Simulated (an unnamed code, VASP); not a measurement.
ZnSe at 8 levels of theory: results, times and hardware

The system is a crystal of composition ZnSe. A run at the G₀W₀@PBE level (4 atoms, 6×6×2 k mesh) took 27 min in the unnamed code, on 2 threads of an Arm Neoverse V1.

Cell: 4 atoms, space group P6_3/mmc, edges of 4.151, 4.151 and 6.175 Å, angles of 90°, 90° and 120°, 23.04 Å³ per atom. Single points, run with the unnamed code. Settings: no spin polarisation.

Method      Basis        k mesh   Gap (eV)  Pressure (GPa)  Wall time  Hardware                                                 Notes
PBE         PAW, 420 eV  12×12×4  0.34      2.0             5.3 s      2 threads, Arm Neoverse V2                               also forces, stress and bands on a path
r²SCAN      PAW, 500 eV  6×6×4    0.84      0.0             4.8 s      2 threads, Arm Neoverse V2                               also forces and stress
HSE06       PAW, 420 eV  6×6×2    1.39      1.1             23 s       4 threads, Arm Neoverse V1                               also forces and stress
PBE0        PAW, 420 eV  6×6×4    2.03      0.9             11 min     2 threads, Intel Xeon at 2.5 GHz (Skylake/Cascade Lake)  also forces, stress and bands on a path
G₀W₀@HSE06  PAW, 420 eV  6×6×2    1.89      –               13 min     2 threads, Arm Neoverse V1                               346 empty bands; screening to 140 eV; contour deformation
G₀W₀@LDA    PAW, 420 eV  6×6×2    1.00      –               7.0 min    2 threads, Arm Neoverse V1                               346 empty bands; screening to 140 eV; contour deformation
G₀W₀@PBE    PAW, 420 eV  6×6×2    1.20      –               27 min     2 threads, Arm Neoverse V1                               636 empty bands; screening to 210 eV; contour deformation

No ratio to PBE is drawn for the higher levels, since the runs differ in hardware or settings. The 1.89 eV of G₀W₀@HSE06 is a quasiparticle gap; its starting point has 1.39 eV.

The cell is the same as above. Single points, computed with VASP 6.6.1. Settings: no spin polarisation.

Method    Basis                       k mesh   Gap (eV)  Pressure (GPa)  Hardware                                         Notes
PBE       PAW (Se, Zn), 520 eV        12×12×4  0.33      2.3             1 MPI rank, AMD EPYC 7R43 (Zen 3)                also forces, stress and fields on a grid
r²SCAN    PAW (Se, Zn), 520 eV        12×12×4  0.83      0.1             1 MPI rank, AMD EPYC 7R43 (Zen 3)                also forces, stress and fields on a grid
HSE06     PAW (Se, Zn), 520 eV        6×6×2    1.38      1.1             4 MPI ranks, AMD EPYC 7R43 (Zen 3)               also forces, stress and fields on a grid
G₀W₀@PBE  PAW (Se_GW, Zn_GW), 500 eV  6×6×2    1.28      –               1 MPI rank, Intel Xeon 6975P-C (Granite Rapids)  167 bands; screening to 80 eV; PRECFOCK = Fast

From PBE to r²SCAN the gap goes from 0.33 to 0.83 eV. The 1.28 eV of G₀W₀@PBE is a quasiparticle gap; its starting point has 0.33 eV.

Starting cell: 4 atoms, space group P6_3/mmc, edges of 3.818, 3.818 and 6.183 Å, angles of 90°, 90° and 120°, 19.52 Å³ per atom. Relaxations of cell and atoms, computed with the unnamed code. Settings: a 12×12×4 k mesh; no spin polarisation. Each run used 2 threads of an Arm Neoverse N1.

Method  Basis        Relaxed volume (Å³/atom)  Gap (eV)  Wall time  Notes
PBEsol  PAW, 420 eV  18.48                     none      29 s
r²SCAN  PAW, 500 eV  18.97                     none      68 s       also fields on a grid

No cost ratio is given, since the runs differ in settings.

Starting cell: 4 atoms, space group P6_3/mmc, edges of 3.780, 3.780 and 6.132 Å, angles of 90°, 90° and 120°, 18.97 Å³ per atom. Relaxation of cell and atoms, computed with the unnamed code. Settings: plane waves to 420 eV with PAW; a 6×6×4 k mesh; no spin polarisation. HSE06 took 6.0 min on 2 threads of an Arm Neoverse N1. Result: relaxed volume 19.12 Å³/atom, gap 0.48 eV.

The G₀W₀@PBE (unnamed code) run was launched with:
    dft run input.yaml --threads 2 --pin off --max-ram 3686MiB --backend cpu --events-out ev --progress --plain --runs-dir out

Each time is the wall time of a single run on a shared host, where other jobs can slow it. The unnamed code was a development build of December 2026, and later builds may differ in speed. Gaps are read on the k mesh, which can miss the band edges. The results hold for the settings shown, and need not be converged.

Follow-up:

The output of one of the VASP runs behind these results (ZnSe, GW on PBE, 6×6×2 mesh) holds a warning:

```
Automatic setting of frequency mesh for GW failed. Frequency mesh
properly not suitable for determining QP energies. Consider
increasing number of kpoints.
```

The frequency grid, with NOMEGA = 96 and OMEGAMAX = 20, is too coarse for a Kohn–Sham gap of 0.33 eV. The warning speaks of k-points, but it appears when OMEGAMAX/NOMEGA is more than about half the Kohn–Sham gap, and a denser frequency grid ends it on the same k mesh.

The run was repeated with this line in the INCAR, all else as before:

```
NOMEGA = 192
```

The warning no longer appears. A third run, with NOMEGA = 288, tests whether that is enough.

|  | first run | second run | third run |
| --- | --- | --- | --- |
| quasiparticle gap (eV) | 1.28 | 1.27 | 1.26 |

Here the coarse grid did little harm: the three gaps lie within 0.02 eV. That could only be known by checking. The k mesh, the bands and the response cutoff are unchanged, so this says nothing about their convergence.

All runs used VASP 6.6.1, the later ones in a build with local bug fixes that don't change this comparison.

One of the VASP runs was launched with `mpirun -np 1 vasp_std > vasp.out`.
